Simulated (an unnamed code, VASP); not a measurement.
## One calculation of Ir, two programs

```
CELL_PARAMETERS angstrom
2.74805 0.00000 0.00000
-1.37403 2.37988 0.00000
0.00000 0.00000 20.04030
ATOMIC_POSITIONS crystal
Ir 0.00000 0.00000 0.00000
Ir 0.33333 0.66667 0.11111
Ir 0.00000 0.00000 0.22222
Ir 0.33333 0.66667 0.33333
Ir 0.66667 0.33333 0.44444
Ir 0.33333 0.66667 0.55556
Ir 0.66667 0.33333 0.66667
Ir 0.00000 0.00000 0.77778
Ir 0.66667 0.33333 0.88889
```

Alike in both runs: task relaxation of cell and atoms; functional PBE; k mesh 18 × 18 × 3; occupations gaussian, width 0.1 eV; no spin polarisation.

|  | VASP | unnamed code |
| --- | --- | --- |
| version | VASP 6.6.1 | unnamed code |
| potentials or method | VASP PAW PBE potentials, release 64 (Ir) | scalar-relativistic, plane waves, PAW |
| plane-wave cutoff (eV) | 600 | 420 |
| valence electrons in the cell | 81 | 153 |

|  | VASP | unnamed code | unnamed code less VASP |
| --- | --- | --- | --- |
| gap on the k mesh at the Fermi level, each at its own relaxed structure (eV) | none | none | - |
| relaxed volume (Å³/atom) | 14.56 | 14.54 | -0.023 |
| relaxed length of the cell vector where the two differ most in proportion (Å) | 2.741 | 2.739 | -0.0015 |

A gap of «none» marks a metal or a gap that the smearing closes. VASP's potentials hold 81 valence electrons a cell and the unnamed code's 153, so a difference there can come from the potentials and not from the codes.

Neither program's run includes spin-orbit coupling. Noted on VASP's run: too few bands were computed for a metal, which may touch its energy and stress.

How long it took:

- unnamed code: 279 s of wall time on 1 thread of an Intel Xeon Platinum 8488C (Sapphire Rapids), started by `dft run input.yaml --threads 1 --pin off --max-ram 2560MiB --backend cpu --events-out ev --progress --plain --runs-dir out`.

Each time is that of a single run on a shared host, so it is rough. The unnamed code's time covers its whole relaxation, of 6 steps. The unnamed code was a development build.

A closer look at the VASP input:

The output of the VASP run above holds a warning:

```
Your highest band is occupied at some k-points! Unless you are
performing a calculation for an insulator or semiconductor, without
unoccupied bands, you have included TOO FEW BANDS!! Please increase
the parameter NBANDS in file INCAR to ensure that the highest band
is unoccupied at all k-points. It is always recommended to include
a few unoccupied bands to accelerate the convergence of
molecular-dynamics runs (even for insulators or semiconductors),
since the presence of unoccupied bands improves wavefunction
prediction and helps to suppress 'band-crossings'.
```

With 48 bands the highest one wasn't always empty. A run without an empty band can't tell whether further states should be occupied, and if they should, its results are off.

So the calculation was run again with this line in the INCAR, and nothing else changed:

```
NBANDS = 68
```

The warning no longer appears.

|  | first run | second run |
| --- | --- | --- |
| relaxed volume per atom (Å³) | 14.56 | 14.56 |
| relaxed length of the first cell vector (Å) | 2.741 | 2.741 |

Here the values hardly move, which could only be known by checking.

Both runs used VASP 6.6.1, the later one in a build with local bug fixes.
